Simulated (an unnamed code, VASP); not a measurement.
## Sb in two plane-wave programs

Aim: how closely do two programs agree when they are given the same cell, functional and k mesh? The cell is taken from a series of runs on this material, whose earlier steps may have relaxed, scaled, displaced or heated it; both programs get it as it stands.

Program: the unnamed code. Level of theory: plane waves, with VASP 6.6.1 beside it; PBE. Results are calculated unless marked as measured.

## (1) Starting point

The cell holds 2 atoms: 2 Sb. Its edges and angles: a = 4.329 Å, b = 4.176 Å, c = 27.080 Å, α = 90.0°, β = 90.0°, γ = 121.2°. Vacuum lies along c.

## (2) the unnamed code: zone-centre phonons, PBE, pair 1

The unnamed code runs on its PAW soft_1 files.

Second derivatives magnify differences that forces hide, and they need a tight electronic threshold.

File input.yaml:

```yaml
crystal:
  lattice:
    - [4.3294204242, 0.0, 0.0]
    - [-2.1647102121, 3.5708457818, 0.0]
    - [0.0, 0.0, 27.08]
  atoms:
    - { symbol: Sb, position: [0.3311417794, 0.6622835588, 0.3987528652] }
    - { symbol: Sb, position: [0.6688582206, 0.3377164412, 0.339799572] }
  periodic: [true, true, false]
kpoints:
  mp_grid: { grid: [9, 9, 1] }
hamiltonian:
  xc: pbe
  pseudopotentials: { kind: paw, paw: { folder: soft_1 } }
scf:
  occupations: { method: fixed }
output:
  eigenvalues: true
phonons:
  method: dfpt
```

On the command line:

```
$ dft run input.yaml --threads 4 --pin off --max-ram 16384MiB --backend cpu --events-out ev --progress --plain --runs-dir out
```

Numbers of over 12 decimals in the logs are rounded to 6 here.

What it wrote:

```text
Warning: crystal.symmetry: narrowed to the stabiliser of the run's FFT grids — unitary ops 4 → 2. A phonons.method: dfpt run fills in the rows of the dynamical matrix that it does not solve by its symmetry operations, which is exact only for operations that map its FFT grids onto themselves: filled in by any other, the frequencies could depend on the order in which like atoms are typed, or, by more than the grids' own error, on where the crystal sits among the grids' points. Excluded: 2 operations. The run can therefore solve more perturbations, solve them on more k-points, or both, and cost more. [rest of the remark cut]
Engine: dft, aarch64-unknown-linux-gnu
Pseudopotentials: kind: paw
Pseudopotential: Sb, paw, valence charge 15, recommended cutoff 420 eV (normal), soft_1/Sb.paw
Functional definition: PBE
  parameter kappa = 0.804
  parameter beta = 0.066725
  exchange = pbe_x(kappa = kappa, mu = beta*pi^2/3)
  correlation = pbe_c(beta = beta)
Crystal: 2 atoms, lattice volume = 418.648 Å³
Basis set: ecut = 420 eV, 8123 PW (Γ), exchange–correlation on 60×60×384 points (8 copies of the dense FFT grid, shifted against one another)
Bands: 19, of which v1, the nominal top of the filled ones, is band 15 counted from 1 (14 counted from 0)
Symmetry: 4 space group operations
k-points: 25 of 81 (irreducible under 2 space group operations, time reversal used)
Non-local potential: Sb, projectors of the file, l = 0: 2, l = 1: 2, l = 2: 2, l = 3: 1
PAW form: soft (Blöchl's): semilocal exchange-correlation on the pseudo side does not see the compensation charge
PAW one-centre angular grid: Sb, 590 points (default); XC on 64 Gauss nodes
Initial density: superposition of atomic densities (neutral atoms: chi_scale 0, normalization atom)
Initial wavefunctions: pseudopotential atomic-orbital guess
Functional: x = pbe(κ = 0.804, μ = 0.219515), c = pbe(β = 0.066725)
iter 1 solved again at ethr=7.44e-4 eV; its pass at ethr=3.10e-3 eV (dr2=2.23e-1 eV) is discarded
SCF iter   1: F=—  HF=-12968.982894 eV  |F-HF|=—  |Δ(HF+E_count)|=         —  Δρ=7.41e-3  dr2=2.26e-1  ethr=7.44e-4  ⟨swp⟩=2.0  Hψ=3403  notcnv=0  defer=42
preconditioner: auto → Resta (q_TF=auto, 1.758 Å⁻¹)  ε∞=1.5  [insulator: Δε(μ)=1.226 eV  Ē_g=7.850 eV  n_scr=26 (ndim 8)  ℏωp=5.7 eV  f_vac=0.770  ε∞_Penn≈1.5  vacuum switching on, ρ_ref=4.5e-3 e/Å³]
SCF iter   2: F=—  HF=-12968.961145 eV  |F-HF|=—  |Δ(HF+E_count)|=   2.17e-2  Δρ=3.87e-3  dr2=5.71e-2  ethr=7.44e-4  ⟨swp⟩=2.0  Hψ=570  notcnv=0  defer=45
SCF iter   3: F=—  HF=-12968.958932 eV  |F-HF|=—  |Δ(HF+E_count)|=   2.21e-3  Δρ=4.03e-4  dr2=3.43e-4  ethr=1.90e-4  ⟨swp⟩=3.9  Hψ=935  notcnv=0  defer=49
SCF iter   4: F=—  HF=-12968.959048 eV  |F-HF|=—  |Δ(HF+E_count)|=   1.16e-4  Δρ=1.05e-4  dr2=6.95e-5  ethr=1.14e-6  ⟨swp⟩=3.1  Hψ=1026  notcnv=0  defer=50
SCF iter   5: F=—  HF=-12968.959028 eV  |F-HF|=—  |Δ(HF+E_count)|=   2.04e-5  Δρ=2.52e-5  dr2=3.06e-6  ethr=2.32e-7  ⟨swp⟩=3.0  Hψ=982  notcnv=0  defer=50
SCF iter   6: F=—  HF=-12968.958979 eV  |F-HF|=—  |Δ(HF+E_count)|=   4.88e-5  Δρ=6.63e-6  dr2=1.64e-7  ethr=1.02e-8  ⟨swp⟩=3.0  Hψ=978  notcnv=0  defer=49
SCF iter   7: F=—  HF=-12968.958979 eV  |F-HF|=—  |Δ(HF+E_count)|=   1.44e-7  Δρ=1.57e-6  dr2=1.34e-8  ethr=5.45e-10  ⟨swp⟩=3.0  Hψ=925  notcnv=0  defer=49
SCF iter   8: F=—  HF=-12968.958979 eV  |F-HF|=—  |Δ(HF+E_count)|=   1.42e-9  Δρ=3.79e-7  dr2=4.73e-10  ethr=4.47e-11  ⟨swp⟩=3.0  Hψ=936  notcnv=0  defer=49
SCF iter   9: F=-12968.958979 eV  HF=-12968.958979 eV  |F-HF|=3.27e-11  |Δ(HF+E_count)|=  4.00e-10  Δρ=6.19e-8  dr2=2.92e-11  ethr=1.00e-12  ⟨swp⟩=22.4  Hψ=4860  notcnv=0
SCF 1 converged in 9 iterations: F = -12968.958979 eV  dr2 = 2.92e-11
  greatest PAW one-centre occupation: 0.996 electrons in one spin orbital (limit 2), on the Sb atom at site 1 (counted from 0), in its partial waves of l = 2
DFPT response loops at Γ: preconditioner auto → none (the input reference at scf.mixing.eps_inf says where Resta's filter doesn't serve); β = 0.50; Broyden in place of MSR1
SCF converged after 9 iterations
Free energy (F): -12968.958979 eV
Harris-Foulkes:  -12968.958979 eV  (|F-HF|=3.27e-11)
Internal energy: -12968.958979 eV  (E = F + TS)
E sigma→0 (E₀):  -12968.958979 eV
Fermi energy:    -4.937874 eV
--- Per-component energies (eV) ---
  E_band       = -758.635048
  E_kinetic    = 322.976529
  E_local      = -33338.310157  (includes V_loc(G=0)·N_el)
  E_nonlocal   = 779.082539
  E_hartree    = 16185.167273
  E_xc         = -196.030623
  E_vxc        = -179.110216  (∫ρ·V_xc dr)
  E_paw        = -9086.917103  (= ΣΔE_a)
  E_vpaw       = -713.609018  (= ΣTr[D̂ρ^β])
  E_aug_tail   = 0.000277  (compensation charges beyond the density's cutoff)
  E_ewald      = 12365.072286
  E_smearing   = -0.000000  (= −TS)
  E_closure    = -0.000000  (closes the sum)
  Σ components = -12968.958979   (vs F -12968.958979, Δ=0.00e0)
--- Band table (eV; the first three rows and the last of 25) ---
  k-point 0: bands = [... 11 lower, -11.0703, -5.2690, -5.2563, -4.9379, -3.7086, -2.3752, -2.1345, -0.5074]
  k-point 1: bands = [... 11 lower, -11.0874, -5.9501, -5.5324, -5.2105, -3.2279, -2.1085, -2.1063, -0.3508]
  k-point 2: bands = [... 11 lower, -11.2401, -7.1013, -6.0580, -5.2213, -3.6551, -1.7176, -1.4951, -0.0048]
  k-point 24: bands = [... 11 lower, -12.0809, -7.4514, -7.3540, -5.6761, -2.5153, -2.2566, -1.0353, 0.9584]
--- Phonons (Γ-DFPT): 6 representative perturbations + reference, on 25 of 81 k-points (Σ response iterations 19) ---
  ASR residual: 2.092e-4 → 0.000e0 eV/Å²; symmetrization residual: 1.023e-6 eV/Å²
  The last average, over the group as it would stand without the narrowing to the FFT grids, took up to 1.776e-15 eV/Å² of the zone centre's force constants
  ASR residual per site (eV/Å²): 2.09e-4 1.48e-4
  Γ frequencies (cm⁻¹): 0.00 0.00 0.00 151.46 156.20 192.02
  non-analytic LO–TO correction: not included (Born effective charges unavailable; polar crystals: no LO–TO splitting at Γ)
```

Elapsed: 33 s, on 4 threads of Arm Neoverse V1, shared host; peak memory 1.2 GiB.

## (3) VASP: zone-centre phonons, PBE, pair 1

The same cell, functional and mesh now go to VASP, with its own data sets.

Lines of VASP's logs that name or quote its potential files are left out.

File INCAR:

```
SYSTEM = Sb
PREC = Accurate
ENCUT = 500
EDIFF = 1E-08
NELM = 120
ISMEAR = 0
SIGMA = 0.01
LREAL = .FALSE.
ALGO = Normal
GGA = PE
NBANDS = 11
LORBIT = 11
LWAVE = .FALSE.
LCHARG = .FALSE.
ISIF = 2
LDIPOL = .TRUE.
IDIPOL = 3
DIPOL = 0.5 0.5 0.369
LVHAR = .TRUE.
IBRION = 8
LASPH = .TRUE.
GGA_COMPAT = .FALSE.
EFERMI = MIDGAP
NELMDL = -8
KPAR = 2
```

File POSCAR:

```
Sb
1.0
    4.3294204242      0.0000000000      0.0000000000
   -2.1647102121      3.5708457818      0.0000000000
    0.0000000000      0.0000000000     27.0800000000
Sb
2
Direct
    0.3311417794      0.6622835588      0.3987528652
    0.6688582206      0.3377164412      0.3397995720
```

File KPOINTS:

```
Automatic mesh
0
Gamma
9 9 1
0 0 0
```

PAW data sets: Sb (PBE family, release 64).

On the command line:

```
$ mpirun -np 2 vasp_std
```

What it wrote:

```text
[banner, memory and clock lines left out]
running    2 mpi-ranks, on    1 nodes
 distrk:  each k-point on    1 cores,    2 groups
 distr:  one band on    1 cores,    1 groups

 POSCAR found type information on POSCAR Sb
 POSCAR found :  1 types and       2 ions
 LDA part: xc-table for (Slater+PW92), standard interpolation
 POSCAR, INCAR and KPOINTS ok, starting setup
 FFT: planning ... GRIDC
 FFT: planning ... GRID_SOFT
 FFT: planning ... GRID
 WAVECAR not read
 entering main loop
       N       E                     dE             d eps       ncg     rms          rms(c)
DAV:   1     0.552813516832E+02    0.55281E+02   -0.23782E+03   550   0.527E+02
DAV:   2    -0.290959151280E+01   -0.58191E+02   -0.53679E+02   862   0.844E+01
DAV:   3    -0.805052925190E+01   -0.51409E+01   -0.51292E+01   818   0.333E+01
DAV:   4    -0.810848240031E+01   -0.57953E-01   -0.57945E-01   693   0.447E+00
DAV:   5    -0.811018031801E+01   -0.16979E-02   -0.16979E-02   764   0.895E-01
DAV:   6    -0.811024468144E+01   -0.64363E-04   -0.64363E-04   753   0.134E-01
DAV:   7    -0.811024681890E+01   -0.21375E-05   -0.21374E-05   763   0.221E-02
DAV:   8    -0.811024692768E+01   -0.10878E-06   -0.10871E-06   755   0.366E-03    0.282E+00
DAV:   9    -0.808594501296E+01    0.24302E-01   -0.12590E-02   616   0.603E-01    0.175E+00
DAV:  10    -0.807016816945E+01    0.15777E-01   -0.31959E-02   661   0.951E-01    0.102E-01
DAV:  11    -0.807014978422E+01    0.18385E-04   -0.22846E-03   712   0.253E-01    0.398E-02
DAV:  12    -0.807006042974E+01    0.89354E-04   -0.33866E-04   729   0.973E-02    0.216E-02
DAV:  13    -0.807005216541E+01    0.82643E-05   -0.36678E-05   642   0.317E-02    0.943E-03
DAV:  14    -0.807006601241E+01   -0.13847E-04   -0.31039E-05   627   0.213E-02    0.636E-03
[...]
DAV:  19    -0.807026308261E+01   -0.13001E-04   -0.63086E-07   696   0.194E-03    0.329E-04
DAV:  20    -0.807026912811E+01   -0.60455E-05   -0.16306E-07   700   0.104E-03    0.157E-04
DAV:  21    -0.807027092159E+01   -0.17935E-05   -0.31619E-08   607   0.451E-04    0.672E-05
DAV:  22    -0.807027225032E+01   -0.13287E-05   -0.31179E-08   598   0.398E-04    0.402E-05
DAV:  23    -0.807027248883E+01   -0.23850E-06   -0.25202E-09   771   0.138E-04    0.254E-05
DAV:  24    -0.807027260191E+01   -0.11309E-06   -0.11500E-09   620   0.880E-05    0.593E-06
DAV:  25    -0.807027261390E+01   -0.11992E-07    0.82757E-10   533   0.179E-05    0.403E-06
DAV:  26    -0.807027262092E+01   -0.70200E-08    0.81806E-10   477   0.140E-05
   1 F= -.80702726E+01 E0= -.80702726E+01  d E =0.000000E+00
 Linear response reoptimize wavefunctions to high precision
DAV:   1    -0.807027262147E+01   -0.54439E-09    0.86177E-10   532   0.370E-06
DAV:   2    -0.807027262152E+01   -0.46384E-10    0.86746E-10   431   0.118E-06
 Linear response DOF=           3
 Linear response progress:
  Degree of freedom:   1/  3
       N       E                     dE             d eps       ncg     rms          rms(c)
RMM:   1    -0.244233855949E-01   -0.24423E-01    0.23903E-02  1915   0.111E+00
RMM:   2    -0.237349632038E-01    0.68842E-03   -0.17444E-03  1471   0.243E-01    0.475E-02
RMM:   3    -0.237083725510E-01    0.26591E-04   -0.74710E-05  1435   0.547E-02    0.267E-02
RMM:   4    -0.236751744108E-01    0.33198E-04   -0.12975E-05  1520   0.231E-02    0.474E-03
RMM:   5    -0.236692402463E-01    0.59342E-05   -0.11061E-06  1594   0.704E-03    0.163E-03
RMM:   6    -0.236650837104E-01    0.41565E-05   -0.18925E-07  1605   0.219E-03    0.383E-04
RMM:   7    -0.236642819494E-01    0.80176E-06   -0.15941E-08  1663   0.697E-04    0.172E-04
RMM:   8    -0.236638820094E-01    0.39994E-06   -0.89065E-09  1613   0.294E-04    0.321E-05
RMM:   9    -0.236638660273E-01    0.15982E-07    0.51345E-10  1698   0.978E-05    0.135E-05
RMM:  10    -0.236639215780E-01   -0.55551E-07   -0.58262E-10  1640   0.454E-05    0.363E-06
RMM:  11    -0.236639167665E-01    0.48115E-08   -0.44633E-10  1725   0.144E-05    0.127E-06
 first order change of Fermi-energy  -0.19614E-03
 force on displaced ion       1 direction 1 :  -5.258   0.001   0.001
 Linear response progress:
  Degree of freedom:   2/  3
       N       E                     dE             d eps       ncg     rms          rms(c)
RMM:   1    -0.239969919719E-01   -0.23997E-01    0.21987E-02  1152   0.111E+00
RMM:   2    -0.233634108285E-01    0.63358E-03   -0.17164E-03   899   0.242E-01    0.469E-02
RMM:   3    -0.233329630561E-01    0.30448E-04   -0.73426E-05   878   0.540E-02    0.264E-02
RMM:   4    -0.232963903181E-01    0.36573E-04   -0.13112E-05   934   0.230E-02    0.473E-03
RMM:   5    -0.232908022278E-01    0.55881E-05   -0.11794E-06   962   0.697E-03    0.165E-03
RMM:   6    -0.232880006090E-01    0.28016E-05   -0.16332E-07   999   0.211E-03    0.574E-04
RMM:   7    -0.232869763216E-01    0.10243E-05   -0.24716E-08  1008   0.745E-04    0.243E-04
RMM:   8    -0.232864309844E-01    0.54534E-06   -0.52784E-09  1015   0.356E-04    0.516E-05
RMM:   9    -0.232863307904E-01    0.10019E-06   -0.85815E-10  1040   0.125E-04    0.147E-05
RMM:  10    -0.232863792214E-01   -0.48431E-07   -0.35495E-10  1011   0.530E-05    0.266E-06
RMM:  11    -0.232863842244E-01   -0.50031E-08   -0.11557E-10  1066   0.130E-05    0.153E-06
 first order change of Fermi-energy  -0.30468E+00
 force on displaced ion       1 direction 2 :  -0.000  -5.621   0.323
 Linear response progress:
  Degree of freedom:   3/  3
       N       E                     dE             d eps       ncg     rms          rms(c)
RMM:   1    -0.392443042848E-01   -0.39244E-01    0.11108E-02  1132   0.103E+00
RMM:   2    -0.384453146958E-01    0.79899E-03   -0.15019E-03  1015   0.229E-01    0.121E-01
RMM:   3    -0.367559450649E-01    0.16894E-02   -0.28886E-03  1020   0.171E-01    0.703E-02
[... 10 lines left out ...]
RMM:  14    -0.365545952173E-01    0.57458E-06   -0.11547E-08  1079   0.219E-04    0.151E-04
RMM:  15    -0.365533999780E-01    0.11952E-05   -0.30415E-08  1100   0.309E-04    0.581E-05
RMM:  16    -0.365534386065E-01   -0.38629E-07    0.60588E-09  1031   0.662E-05    0.178E-05
RMM:  17    -0.365534964649E-01   -0.57858E-07    0.86673E-09  1059   0.715E-05    0.104E-05
RMM:  18    -0.365537354175E-01   -0.23895E-06    0.27524E-09  1071   0.320E-05    0.345E-06
RMM:  19    -0.365538832918E-01   -0.14787E-06   -0.10767E-09  1067   0.160E-05    0.863E-06
RMM:  20    -0.365540931579E-01   -0.20987E-06   -0.10134E-08  1066   0.117E-05    0.151E-06
RMM:  21    -0.365541452594E-01   -0.52101E-07   -0.11688E-08   970   0.314E-06    0.116E-06
RMM:  22    -0.365541967403E-01   -0.51481E-07   -0.16607E-09   933   0.338E-06    0.420E-07
RMM:  23    -0.365542118365E-01   -0.15096E-07   -0.11316E-09   811   0.180E-06    0.608E-07
RMM:  24    -0.365542116525E-01    0.18400E-09   -0.65194E-10   774   0.140E-06    0.186E-07
 first order change of Fermi-energy   0.21205E+01
 force on displaced ion       1 direction 3 :   0.000   0.321  -8.499
 Linear response finished
```

OUTCAR, selected parts (step 3):

```text
ion  position               nearest neighbor table
   1  0.331  0.662  0.399-   2 2.89   2 2.93   2 2.93
   2  0.669  0.338  0.340-   1 2.89   1 2.93   1 2.93

  LATTYP: Found a base centered orthorhombic cell.
 ALAT       =     4.3294204242
 B/A-ratio  =     1.6495721976
 C/A-ratio  =     6.2548787936

 Subroutine GETGRP returns: Found  4 space group operations
 (whereof  2 operations were pure point group operations)

The static configuration has the point symmetry C_1h.
 The point group associated with its full space group is C_2h.

 Found     25 irreducible k-points:

   k-points           NKPTS =     25   k-points in BZ     NKDIM =     25   number of bands    NBANDS=     11

   dimension x,y,z NGX =    32 NGY =   30 NGZ =  200
   dimension x,y,z NGXF=    64 NGYF=   60 NGZF=  400

   ENCUT  =  500.0 eV  36.75 Ry    6.06 a.u.   7.89  7.61 49.37*2*pi/ulx,y,z

   NELECT =      10.0000    total number of electrons

 k-points in reciprocal lattice and weights: Automatic mesh
   0.00000000  0.00000000  0.00000000       0.012
   0.11111111 -0.00000000  0.00000000       0.049
   0.22222222 -0.00000000  0.00000000       0.049
   0.33333333 -0.00000000  0.00000000       0.049
   0.44444444 -0.00000000  0.00000000       0.049
   0.00000000  0.11111111  0.00000000       0.025
   0.11111111  0.11111111  0.00000000       0.049
   0.22222222  0.11111111  0.00000000       0.049
   0.33333333  0.11111111  0.00000000       0.049
[...]
0.00000000  0.44444444  0.00000000       0.025
   0.11111111  0.44444444  0.00000000       0.025

 dipolmoment           0.000000      0.000000      0.000000 electrons x Angstroem

 average (electrostatic) potential at core
       1 -95.5170       2 -95.5170

  Total       -1.2793487     -0.2831773      0.1218880      0.0000000     -0.0030416      0.0000000
  in kB       -4.8960969     -1.0837261      0.4664681      0.0000000     -0.0116403      0.0000000
  external PRESSURE =      -1.8377850 kB  Pullay stress =       0.0000000 kB

  energy-cutoff  :      500.00
  volume of cell :      418.65
      direct lattice vectors                 reciprocal lattice vectors
     4.329420424  0.000000000  0.000000000     0.230977799  0.140022849  0.000000000
    -2.164710212  3.570845782  0.000000000     0.000000000  0.280045698  0.000000000
     0.000000000  0.000000000 27.080000000     0.000000000  0.000000000  0.036927622

 POSITION                                       TOTAL-FORCE (eV/Angst)
 -----------------------------------------------------------------------------------
      0.00000      2.36491     10.79823         0.000000     -0.001933      0.077573
      2.16471      1.20593      9.20177        -0.000000      0.001933     -0.077573
 -----------------------------------------------------------------------------------
    total drift:                               -0.000000     -0.000000      0.000002

 Eigenvectors and eigenvalues of the dynamical matrix
 ----------------------------------------------------

   1 f  =    5.853614 THz    36.779339 2PiTHz  195.255531 cm-1    24.208590 meV
             X         Y         Z           dx          dy          dz
      0.000000  2.364912 10.798228    -0.000000   -0.077695    0.702825
      2.164710  1.205933  9.201772     0.000000    0.077695   -0.702825

   2 f  =    4.735516 THz    29.754126 2PiTHz  157.959821 cm-1    19.584513 meV
             X         Y         Z           dx          dy          dz
      0.000000  2.364912 10.798228    -0.000000   -0.702825   -0.077695
      2.164710  1.205933  9.201772     0.000000    0.702825    0.077695

   3 f  =    4.594385 THz    28.867371 2PiTHz  153.252179 cm-1    19.000840 meV
             X         Y         Z           dx          dy          dz
      0.000000  2.364912 10.798228    -0.707107    0.000000    0.000000
      2.164710  1.205933  9.201772     0.707107   -0.000000   -0.000000

   4 f  =    0.000000 THz     0.000000 2PiTHz    0.000001 cm-1     0.000000 meV
             X         Y         Z           dx          dy          dz
      0.000000  2.364912 10.798228    -0.394653   -0.585661    0.035350
      2.164710  1.205933  9.201772    -0.394653   -0.585661    0.035350

   5 f  =    0.000000 THz     0.000000 2PiTHz    0.000000 cm-1     0.000000 meV
             X         Y         Z           dx          dy          dz
      0.000000  2.364912 10.798228    -0.046056   -0.011549   -0.705511
      2.164710  1.205933  9.201772    -0.046056   -0.011549   -0.705511

   6 f/i=    0.000000 THz     0.000000 2PiTHz    0.000002 cm-1     0.000000 meV
             X         Y         Z           dx          dy          dz
      0.000000  2.364912 10.798228     0.584917   -0.396065   -0.031701
      2.164710  1.205933  9.201772     0.584917   -0.396065   -0.031701

 ELASTIC MODULI CONTR FROM IONIC RELAXATION (kBar)
 Direction    XX          YY          ZZ          XY          YZ          ZX
 --------------------------------------------------------------------------------
 XX         -25.8054     -8.3220    -38.4006      0.0000    -17.2919      0.0000
 YY          -8.3220    -27.2836    -36.1699     -0.0000     24.1849     -0.0000
 ZZ         -38.4006    -36.1699    -80.1425      0.0000      3.0450      0.0000
 XY           0.0000     -0.0000      0.0000     -5.3090      0.0000    -16.0372
 YZ         -17.2919     24.1849      3.0450      0.0000    -47.5931      0.0000
 ZX           0.0000     -0.0000      0.0000    -16.0372      0.0000    -48.4450
 --------------------------------------------------------------------------------

 vacuum level on the upper side and lower side of the slab         1.658         1.658
```

The gap is read on the k-mesh alone, so it is an upper bound where the band edges lie off the mesh. Energies printed during the response cycles are not total energies of the cell.

## Rerun: the dipole correction in a response run

The input of VASP's phonon run in step 3 combines linear response (IBRION = 8) with the dipole correction (LDIPOL). VASP doesn't warn of that, but in this version the combination can spoil the modes that move atoms along the normal.

The rerun leaves the dipole correction out. Changes to INCAR:

```diff
-LDIPOL = .TRUE.
-IDIPOL = 3
-DIPOL = 0.5 0.5 0.369
-LVHAR = .TRUE.
-KPAR = 2
+KPAR = 4
```

KPAR shares the k points among the ranks. The runs of the test:

| run | LDIPOL |
| --- | --- |
| first run | on |
| rerun | off |
| finite displacements | on |

The modes in cm⁻¹, with imaginary ones negative and each column sorted, so that a row need not be the same vibration throughout:

| no. | first run | rerun | finite displacements | unnamed code, unchanged |
| --- | --- | --- | --- | --- |
| 1 | 0.0 | 0.0 | 0.0 | 0.0 |
| 2 | 0.0 | 0.0 | 0.0 | 0.0 |
| 3 | 0.0 | 0.0 | 0.0 | 0.0 |
| 4 | 153.3 | 153.3 | 153.2 | 151.5 |
| 5 | 158.0 | 158.0 | 157.9 | 156.2 |
| 6 | 195.3 | 195.1 | 195.1 | 192.0 |

Finite displacements (IBRION = 6) are an independent check, and do work with the dipole correction. Row by row, the rerun and that check differ by at most 0.1 cm⁻¹. The first run was on 2 MPI ranks of AMD EPYC 7R43 (Zen 3), shared host. The new runs used another build of VASP 6.6.1, on 4 MPI ranks of AMD EPYC (Zen 5) in a virtual machine, shared host.

Row by row, the first run and the rerun differ by at most 0.2 cm⁻¹. Row by row, the rerun and the unnamed code differ by at most 3.2 cm⁻¹. The other numbers above are still those of the first settings.

(Continued in part 2 of 2.)

[Lines on the potential files, build, host, timing and source positions are cut from VASP's logs without a mark.]

[Logs are printed without paths, hosts, clocks, repeated set-up lines and the standing remarks that a program may print on its own settings, such as how far it seeks lower states.]

[Hosts, paths, dates, database ids (printed as entryN), source tags and the programs' standing remarks are cut or masked in the printed files.]

[VASP runs that did not converge can be left out without a line of their own.]
